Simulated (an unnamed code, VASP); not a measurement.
# Zn3SbN3 in two plane-wave programs

One calculation is typed for both programs; each brings its own data sets. How far apart do they land? The cell is taken from a series of runs on this material, whose earlier steps may have relaxed, scaled, displaced or heated it; both programs get it as it stands.

Method: plane waves, with VASP 6.6.1 beside it; G0W0 gap at PBE, in the unnamed code.

**1. Set-up**

It takes space group Cm (No. 8, monoclinic). Conventional cell: a = 7.059 Å, b = 6.566 Å, c = 5.652 Å, α = 90.00°, β = 126.28°, γ = 90.00°. Nearest to Zn lie 3 N at 1.97 Å. Nearest to Zn lie 3 N at 2.00 to 2.04 Å. Sb has 3 N at 2.06 to 2.08 Å nearest. N has 3 Zn at 1.97 to 2.04 Å and 1 Sb at 2.08 Å nearest. Nearest to N lie 3 Zn at 1.97 to 2.00 Å and 1 Sb at 2.06 Å. Farther neighbours and most contacts between anions are not listed.

Coordinates:

```xyz
7
Lattice="3.5296 -3.2832 0.0000 3.5296 3.2832 0.0000 -3.3442 0.0000 4.5561" Properties=species:S:1:pos:R:3 pbc="T T T"
Zn    4.1712    0.0000    0.5418
Zn    2.0452   -1.4450    2.3439
Zn    2.0452    1.4450    2.3439
Sb    0.3813    0.0000    0.0029
N     3.7723    1.7388    1.3883
N     3.7723   -1.7388    1.3883
N     2.2187    0.0000    3.7099
```

**2. VASP: G0W0 gap, PBE**

Quasiparticle shifts depend on high empty states and on the cores, so they are the hardest test of two PAW sets.

Lines of VASP's logs that name or quote its potential files are left out.

The run reads the wave functions of an earlier VASP run, which isn't shown here.

File INCAR:

```
SYSTEM = Zn3SbN3
PREC = Accurate
ENCUT = 450
ISMEAR = 0
SIGMA = 0.01
LREAL = .FALSE.
GGA = PE
NBANDS = 432
ALGO = EVGW0
NELMGW = 1
ENCUTGW = 140
NOMEGA = 64
PRECFOCK = Fast
NBANDSGW = 64
LWAVE = .FALSE.
LCHARG = .FALSE.
```

File POSCAR:

```
Zn3SbN3
1.0
    3.5296451290     -3.2832481150      0.0000000000
    3.5296451290      3.2832481150      0.0000000000
   -3.3442202977      0.0000000000      4.5561292986
Zn Sb N
3 1 3
Direct
    0.6472158037      0.6472158037      0.1189086107
    0.7534787358      0.3133615557      0.5144390444
    0.3133615557      0.7534787358      0.5144390444
    0.0543102333      0.0543102333      0.0006385362
    0.4139368464      0.9435234632      0.3047115079
    0.9435234632      0.4139368464      0.3047115079
    0.7000333718      0.7000333718      0.8142597586
```

File KPOINTS:

```
Automatic mesh
0
Gamma
4 4 4
0 0 0
```

Potentials, in the order of the species: Zn_sv_GW, Sb_d_GW and N_GW (PBE family, release 64).

Run with:

```
> mpirun -np 16 vasp_std
```

Numbers of over 12 decimals in the logs are rounded to 6 here.

Output:

```text
[banner, memory and clock lines left out]
running   16 mpi-ranks, on    1 nodes
 distrk:  each k-point on   16 cores,    1 groups
 distr:  one band on    1 cores,   16 groups

 POSCAR found type information on POSCAR ZnSbN
 POSCAR found :  3 types and       7 ions
|                                                                             |
|           W    W    AA    RRRRR   N    N  II  N    N   GGGG   !!!           |
|           W    W   A  A   R    R  NN   N  II  NN   N  G    G  !!!           |
|           W    W  A    A  R    R  N N  N  II  N N  N  G       !!!           |
|           W WW W  AAAAAA  RRRRR   N  N N  II  N  N N  G  GGG   !            |
|           WW  WW  A    A  R   R   N   NN  II  N   NN  G    G                |
|           W    W  A    A  R    R  N    N  II  N    N   GGGG   !!!           |
|                                                                             |
|     For optimal performance we recommend to set                             |
|       NCORE = 2 up to number-of-cores-per-socket                            |
|     NCORE specifies how many cores store one orbital (NPAR=cpu/NCORE).      |
|     This setting can greatly improve the performance of VASP for DFT.       |
|     The default, NCORE=1 might be grossly inefficient on modern             |
|     multi-core architectures or massively parallel machines. Do your [...]  |
|     Unfortunately you need to use the default for GW and RPA                |
|     calculations (for HF NCORE is supported but not extensively tested      |
|     yet).                                                                   |
|                                                                             |

|                                                                             |
|           W    W    AA    RRRRR   N    N  II  N    N   GGGG   !!!           |
|           W    W   A  A   R    R  NN   N  II  NN   N  G    G  !!!           |
|           W    W  A    A  R    R  N N  N  II  N N  N  G       !!!           |
|           W WW W  AAAAAA  RRRRR   N  N N  II  N  N N  G  GGG   !            |
|           WW  WW  A    A  R   R   N   NN  II  N   NN  G    G                |
|           W    W  A    A  R    R  N    N  II  N    N   GGGG   !!!           |
|                                                                             |
|     The default for ENCUTGWSOFT is different in this version of VASP.       |
|     please manually set ENCUTGWSOFT =140 in the INCAR file.                 |
|                                                                             |

 LDA part: xc-table for (Slater+PW92), standard interpolation
 found WAVECAR, reading the header
 POSCAR, INCAR and KPOINTS ok, starting setup
 FFT: planning ... GRIDC
 FFT: planning ... GRID_SOFT
 FFT: planning ... GRID
 reading WAVECAR
 the WAVECAR file was read successfully
 initial charge from wavefunction

 The Fermi energy was updated, please check that it is located mid-gap
 values below the HOMO (VB) or above the LUMO (CB) will cause erroneous energies
 E-fermi :   4.5059

 calculate exact exchange contribution
 the WAVEDER file was read successfully
|                                                                             |
|           W    W    AA    RRRRR   N    N  II  N    N   GGGG   !!!           |
|           W    W   A  A   R    R  NN   N  II  NN   N  G    G  !!!           |
|           W    W  A    A  R    R  N N  N  II  N N  N  G       !!!           |
|           W WW W  AAAAAA  RRRRR   N  N N  II  N  N N  G  GGG   !            |
|           WW  WW  A    A  R   R   N   NN  II  N   NN  G    G                |
|           W    W  A    A  R    R  N    N  II  N    N   GGGG   !!!           |
|                                                                             |
|     Automatic setting of frequency mesh for GW failed. Frequency mesh       |
|     properly not suitable for determining QP energies. Consider             |
|     increasing number of kpoints.                                           |
|                                                                             |

energies w=
    0.000    0.000    1.339    0.000    2.676    0.000    4.006    0.000
    5.329    0.000    6.641    0.000    7.940    0.000    9.225    0.000
   10.495    0.000   11.748    0.000   12.985    0.000   14.205    0.000
   15.409    0.000   16.597    0.000   17.770    0.000   18.930    0.000
   20.077    0.000   21.213    0.000   22.340    0.000   23.459    0.000
   24.574    0.000   25.685    0.000   26.795    0.000   27.906    0.000
   29.021    0.000   30.142    0.000   31.273    0.000   32.416    0.000
   33.574    0.000   34.750    0.000   35.949    0.000   37.173    0.000
   38.429    0.000   39.718    0.000   41.048    0.000   42.424    0.000
   43.852    0.000   45.339    0.000   46.893    0.000   48.524    0.000
   50.241    0.000   52.057    0.000   53.985    0.000   56.042    0.000
   58.246    0.000   60.620    0.000   63.189    0.000   65.986    0.000
   69.048    0.000   72.422    0.000   76.165    0.000   80.349    0.000
   85.063    0.000   90.423    0.000   96.578    0.000  103.725    0.000
  112.132    0.000  122.167    0.000  134.356    0.000  149.471    0.000
  168.700    0.000  193.968    0.000  228.603    0.000  278.924    0.000
 responsefunction array rank=     416
 LDA part: xc-table for (Slater+PW92), standard interpolation

 allocating   4 responsefunctions rank=   416
 shmem allocating  64 responsefunctions rank=   416
 response function shared by NCSHMEM nodes    1
 Doing            4  frequencies on each core in blocks of           64
NQ=   1    0.0000    0.0000    0.0000,
|.........|.........|.........|.........|.........|.........|.........|.........
 performed       3556000 updates of chi_q(r,r)
[... 24 lines left out ...]
 total number of BLAS operations      40831.78 Gflops
NQ=   8    0.0000    0.0000    0.2500,
|.........|.........|.........|.........|.........|.........|.........|.........
 performed      36520000 updates of chi_q(r,r)
 total number of BLAS operations      46688.02 Gflops
NQ=   9    0.2500    0.0000    0.2500,
|.........|.........|.........|.........|.........|.........|.........|.........
 performed      42288000 updates of chi_q(r,r)
 total number of BLAS operations      53997.49 Gflops
NQ=  10    0.5000    0.0000    0.2500,
|.........|.........|.........|.........|.........|.........|.........|.........
 performed      48056000 updates of chi_q(r,r)
 total number of BLAS operations      61380.61 Gflops
NQ=  11   -0.2500    0.0000    0.2500,
|.........|.........|.........|.........|.........|.........|.........|.........
 performed      53824000 updates of chi_q(r,r)
 total number of BLAS operations      68690.09 Gflops
NQ=  12    0.2500    0.2500    0.2500,
|.........|.........|.........|.........|.........|.........|.........|.........
 performed      58264000 updates of chi_q(r,r)
 total number of BLAS operations      74121.60 Gflops
NQ=  13    0.5000    0.2500    0.2500,
|.........|.........|.........|.........|.........|.........|.........|.........
 performed      64032000 updates of chi_q(r,r)
 total number of BLAS operations      81467.85 Gflops
NQ=  14   -0.2500    0.2500    0.2500,
|.........|.........|.........|.........|.........|.........|.........|.........
 performed      69800000 updates of chi_q(r,r)
 total number of BLAS operations      88704.05 Gflops
NQ=  15    0.5000    0.5000    0.2500,
|.........|.........|.........|.........|.........|.........|.........|.........
 performed      74240000 updates of chi_q(r,r)
 total number of BLAS operations      94275.35 Gflops
NQ=  16   -0.2500    0.5000    0.2500,
|.........|.........|.........|.........|.........|.........|.........|.........
 performed      80008000 updates of chi_q(r,r)
 total number of BLAS operations     101548.14 Gflops
NQ=  17   -0.2500   -0.2500    0.2500,
|.........|.........|.........|.........|.........|.........|.........|.........
 performed      84448000 updates of chi_q(r,r)
 total number of BLAS operations     107261.03 Gflops
NQ=  18    0.0000    0.0000    0.5000,
|.........|.........|.........|.........|.........|.........|.........|.........
 performed      88004000 updates of chi_q(r,r)
 total number of BLAS operations     111588.24 Gflops
NQ=  19    0.2500    0.0000    0.5000,
|.........|.........|.........|.........|.........|.........|.........|.........
 performed      93772000 updates of chi_q(r,r)
 total number of BLAS operations     118824.44 Gflops
NQ=  20    0.5000    0.0000    0.5000,
|.........|.........|.........|.........|.........|.........|.........|.........
 performed      98102000 updates of chi_q(r,r)
 total number of BLAS operations     124202.27 Gflops
NQ=  21    0.2500    0.2500    0.5000,
|.........|.........|.........|.........|.........|.........|.........|.........
 performed     102542000 updates of chi_q(r,r)
 total number of BLAS operations     129773.58 Gflops
NQ=  22    0.5000    0.2500    0.5000,
|.........|.........|.........|.........|.........|.........|.........|.........
 performed     108310000 updates of chi_q(r,r)
 total number of BLAS operations     136973.28 Gflops
NQ=  23   -0.2500    0.2500    0.5000,
|.........|.........|.........|.........|.........|.........|.........|.........
 performed     112972000 updates of chi_q(r,r)
 total number of BLAS operations     142881.30 Gflops
NQ=  24    0.5000    0.5000    0.5000,
|.........|.........|.........|.........|.........|.........|.........|.........
 performed     116528000 updates of chi_q(r,r)
 total number of BLAS operations     147387.86 Gflops
 resolving degeneracies of screened two electron integrals

 calculate QP shifts <psi_nk| G(iteration)W_0 |psi_nk>: iteration 1
 entering main loop
```

From OUTCAR (step 2):

```text
ion  position               nearest neighbor table
   1  0.647  0.647  0.119-   7 1.97   6 1.97   5 1.97
   2  0.753  0.313  0.514-   6 2.00   7 2.00   5 2.04
   3  0.313  0.753  0.514-   5 2.00   7 2.00   6 2.04
   4  0.054  0.054  0.001-   7 2.06   6 2.08   5 2.08
   5  0.414  0.944  0.305-   1 1.97   3 2.00   2 2.04   4 2.08
   6  0.944  0.414  0.305-   1 1.97   2 2.00   3 2.04   4 2.08
   7  0.700  0.700  0.814-   1 1.97   2 2.00   3 2.00   4 2.06

  LATTYP: Found a base centered monoclinic cell.
 ALAT       =     7.0592902580
 B/A-ratio  =     0.9301921284
 C/A-ratio  =     0.8006097110
 COS(beta)  =    -0.5917155543

 Subroutine GETGRP returns: Found  2 space group operations
 (whereof  2 operations were pure point group operations)

The static configuration has the point symmetry C_1h.

 Found     24 irreducible k-points:

   k-points           NKPTS =     24   k-points in BZ     NKDIM =     64   number of bands    NBANDS=    432

   dimension x,y,z NGX =    36 NGY =   36 NGZ =   40
   dimension x,y,z NGXF=    72 NGYF=   72 NGZF=   80

   ENCUT  =  450.0 eV  33.07 Ry    5.75 a.u.   8.34  8.34  9.78*2*pi/ulx,y,z

   NELECT =      90.0000    total number of electrons

  energy-cutoff  :      450.00
  volume of cell :      105.60
      direct lattice vectors                 reciprocal lattice vectors
     3.529645129 -3.283248115  0.000000000     0.141657300 -0.152288217  0.103977124
     3.529645129  3.283248115  0.000000000     0.141657300  0.152288217  0.103977124
    -3.344220298  0.000000000  4.556129299     0.000000000  0.000000000  0.219484552

 k-points in reciprocal lattice and weights: Automatic mesh
   0.00000000  0.00000000  0.00000000       0.016
   0.25000000  0.00000000  0.00000000       0.062
   0.50000000  0.00000000  0.00000000       0.031
   0.25000000  0.25000000  0.00000000       0.031
   0.50000000  0.25000000  0.00000000       0.062
  -0.25000000  0.25000000  0.00000000       0.031
   0.50000000  0.50000000  0.00000000       0.016
   0.00000000  0.00000000  0.25000000       0.031
   0.25000000  0.00000000  0.25000000       0.062
[...]
-0.25000000  0.25000000  0.50000000       0.031
   0.50000000  0.50000000  0.50000000       0.016

 E-fermi :   4.5059

 QP shifts <psi_nk| G(iteration)W_0 |psi_nk>: iteration 1
 for sc-GW calculations column KS-energies equals QP-energies in previous step
 and V_xc(KS)=  KS-energies - (<T + V_ion + V_H > + <T+V_H+V_ion>^1  + <V_x>^1)
 k-point   1 :       0.0000    0.0000    0.0000
  band No.  KS-energies  QP-energies   sigma(KS)   V_xc(KS)     V^pw_x(r,r')   Z            occupation Imag(sigma)
    ...
     42       1.3663       0.5058     -16.9013     -15.7752     -20.2468       0.7641       2.0000       0.6568
     43       2.5521       1.7510     -17.6772     -16.6372     -20.5611       0.7703       2.0000       0.4995
     44       3.0468       2.2932     -19.3279     -18.3396     -22.5786       0.7625       2.0000       0.5086
     45       3.1531       2.4121     -19.1087     -18.1456     -22.0706       0.7695       2.0000       0.4576
     46       6.0778       6.5020     -12.0172     -12.5424      -8.6867       0.8076       0.0000      -0.3575
     47       6.9525       7.4657     -14.0506     -14.6981     -11.0507       0.7926       0.0000      -0.3666
     48       7.8983       8.6022     -12.5125     -13.4008      -8.6931       0.7923       0.0000      -0.4811
     49       8.1166       8.6107     -11.1103     -11.7233      -7.3314       0.8061       0.0000      -0.4670
    ...

 k-point   2 :       0.2500    0.0000    0.0000
  band No.  KS-energies  QP-energies   sigma(KS)   V_xc(KS)     V^pw_x(r,r')   Z            occupation Imag(sigma)
    ...
     42       1.7164       0.8859     -17.6924     -16.6071     -20.9051       0.7651       2.0000       0.5928
     43       2.3423       1.5009     -19.0407     -17.9418     -22.3335       0.7657       2.0000       0.5390
     44       2.8752       2.0887     -19.4472     -18.4165     -22.7802       0.7631       2.0000       0.5233
     45       3.5530       2.8901     -18.1163     -17.2569     -20.6597       0.7714       2.0000       0.4187
     46       6.2283       6.6855     -12.5627     -13.1351      -9.4221       0.7987       0.0000      -0.3496
     47       6.9854       7.4970     -12.1841     -12.8234      -8.7502       0.8001       0.0000      -0.3963
     48       7.3389       7.8763     -12.0748     -12.7468      -8.4946       0.7998       0.0000      -0.4305
     49       8.1880       8.8232     -12.0751     -12.8678      -8.1736       0.8013       0.0000      -0.4757
    ...

 k-point   3 :       0.5000    0.0000    0.0000
  band No.  KS-energies  QP-energies   sigma(KS)   V_xc(KS)     V^pw_x(r,r')   Z            occupation Imag(sigma)
    ...
     42       1.7259       0.7887     -19.5339     -18.3082     -23.2087       0.7646       2.0000       0.5993
     43       2.5123       1.7727     -17.6881     -16.7210     -20.5784       0.7647       2.0000       0.5229
     44       2.6450       1.8319     -18.7644     -17.7037     -21.9298       0.7666       2.0000       0.5170
     45       3.7578       3.0977     -19.0479     -18.1884     -21.7983       0.7680       2.0000       0.4315
     46       6.0094       6.4688     -12.1460     -12.7216      -9.0070       0.7981       0.0000      -0.3440
     47       6.9927       7.4981     -11.4989     -12.1284      -7.9108       0.8029       0.0000      -0.4103
     48       7.5125       8.0922     -12.2536     -12.9821      -8.6341       0.7958       0.0000      -0.4498
     49       9.2968      10.1098     -12.6333     -13.6548      -8.3339       0.7959       0.0000      -0.5351
    ...

 k-point   4 :       0.2500    0.2500    0.0000
  band No.  KS-energies  QP-energies   sigma(KS)   V_xc(KS)     V^pw_x(r,r')   Z            occupation Imag(sigma)
    ...
     42       1.9002       1.0129     -17.3337     -16.1883     -20.2017       0.7746       2.0000       0.5361
     43       2.4173       1.6997     -18.6831     -17.7399     -21.8945       0.7608       2.0000       0.5427
     44       3.1741       2.4606     -16.9176     -15.9991     -19.2722       0.7768       2.0000       0.4212
     45       3.2462       2.5426     -19.6020     -18.6759     -22.8646       0.7597       2.0000       0.5078
     46       6.2697       6.7385     -12.2308     -12.8171      -9.0167       0.7996       0.0000      -0.3574
     47       6.7986       7.3070     -12.5418     -13.1781      -9.1742       0.7990       0.0000      -0.3853
     48       7.1810       7.7945     -12.4258     -13.1979      -8.8513       0.7945       0.0000      -0.4247
     49       8.8582       9.5373     -12.1175     -12.9645      -7.9997       0.8017       0.0000      -0.5134
    ...

[... 4 further parts left out ...]
```

**Going back to the frequency grid**

One thing was left open. The log of VASP's run of step 2 says:

```text
 -----------------------------------------------------------------------------
|                                                                             |
|           W    W    AA    RRRRR   N    N  II  N    N   GGGG   !!!           |
|           W    W   A  A   R    R  NN   N  II  NN   N  G    G  !!!           |
|           W    W  A    A  R    R  N N  N  II  N N  N  G       !!!           |
|           W WW W  AAAAAA  RRRRR   N  N N  II  N  N N  G  GGG   !            |
|           WW  WW  A    A  R   R   N   NN  II  N   NN  G    G                |
|           W    W  A    A  R    R  N    N  II  N    N   GGGG   !!!           |
|                                                                             |
|     Automatic setting of frequency mesh for GW failed. Frequency mesh       |
|     properly not suitable for determining QP energies. Consider             |
|     increasing number of kpoints.                                           |
|                                                                             |
 -----------------------------------------------------------------------------
```

The input set NOMEGA = 64 and nothing else about the grid, which reaches 279 eV with a spacing of 1.27 eV near 10 eV. Its first step, 1.34 eV, is too large beside a starting gap of 1.41 eV. The warning suggests more k points, but the grid itself can be refined on the same mesh. Unless CSHIFT is set, fewer frequencies also mean a wider broadening of the response, and a wide broadening shifts the quasiparticle levels.

The cure is more frequencies, with the end of the grid's dense part (OMEGAMAX) set by hand. CSHIFT is fixed as well, or the broadening would change with every grid. After a fresh ground state and empty bands, the GW step runs with these changes:

```diff
-NOMEGA = 64
+NOMEGA = 384
+MAXMEM = 1400
+OMEGAMAX = 30
+CSHIFT = 0.2
```

MAXMEM only caps each rank's memory. Started by `mpirun -np 27 vasp_std`, it gives these band edges in OUTCAR:

```text
 k-point   6 :      -0.2500    0.2500    0.0000
  band No.  KS-energies  QP-energies   sigma(KS)   V_xc(KS)     V^pw_x(r,r')   Z            occupation Imag(sigma)
    ...
     45       3.7996       3.3523     -18.6601     -18.0518     -21.4990       0.7354       2.0000       0.0383
    ...
 k-point   8 :       0.0000    0.0000    0.2500
  band No.  KS-energies  QP-energies   sigma(KS)   V_xc(KS)     V^pw_x(r,r')   Z            occupation Imag(sigma)
    ...
     46       5.2123       5.3937     -12.6265     -12.8601      -9.5082       0.7766       0.0000      -0.0361
```

All runs of the test:

| run | NOMEGA | OMEGAMAX (eV) | CSHIFT (eV) | spacing near 10 eV (eV) | grid warning | gap (eV) |
| --- | --- | --- | --- | --- | --- | --- |
| first run | 64 | default | default | 1.27 | yes | 2.403 |
| the same again | 64 | default | default | 1.27 | yes | 2.403 |
| test | 192 | 30 | 0.4 | 0.30 | no | 2.060 |
| test | 192 | 30 | 0.2 | 0.30 | no | 2.041 |
| rerun | 384 | 30 | 0.2 | 0.15 | no | 2.041 |

Doubling the grid from 192 to 384 points moves the gap by under 1 meV, and the warning is gone. Halving the broadening from 0.4 to 0.2 eV moves it by 18 meV. The rerun is thus converged in the frequency integration to about 0.02 eV. Differences are taken before rounding. The first run was on 16 MPI ranks of Intel Xeon Platinum 8259CL at 2.50GHz (Skylake/Cascade Lake), shared host. The new runs used another build of VASP 6.6.1, on 27 MPI ranks of AMD EPYC (Zen 3) in a virtual machine, shared host.

The quasiparticle gap on this mesh is 2.04 eV, not 2.40 eV: the first grid put it 0.36 eV (18 %) too high. The smallest direct gap goes from 2.60 to 2.24 eV. Any other number that rests on VASP's first quasiparticle levels is still that of the coarse grid. The reruns keep the bands, response cutoff and k mesh of the first, so they say nothing about convergence in those.

(Continued in part 2 of 2.)

[Lines on the potential files, build, host, timing and source positions are cut from VASP's logs without a mark.]

[Logs are printed without paths, hosts, clocks, repeated set-up lines and the standing remarks that a program may print on its own settings, such as how far it seeks lower states.]

[Hosts, paths, dates, database ids (printed as entryN), source tags and the programs' standing remarks are cut or masked in the printed files.]
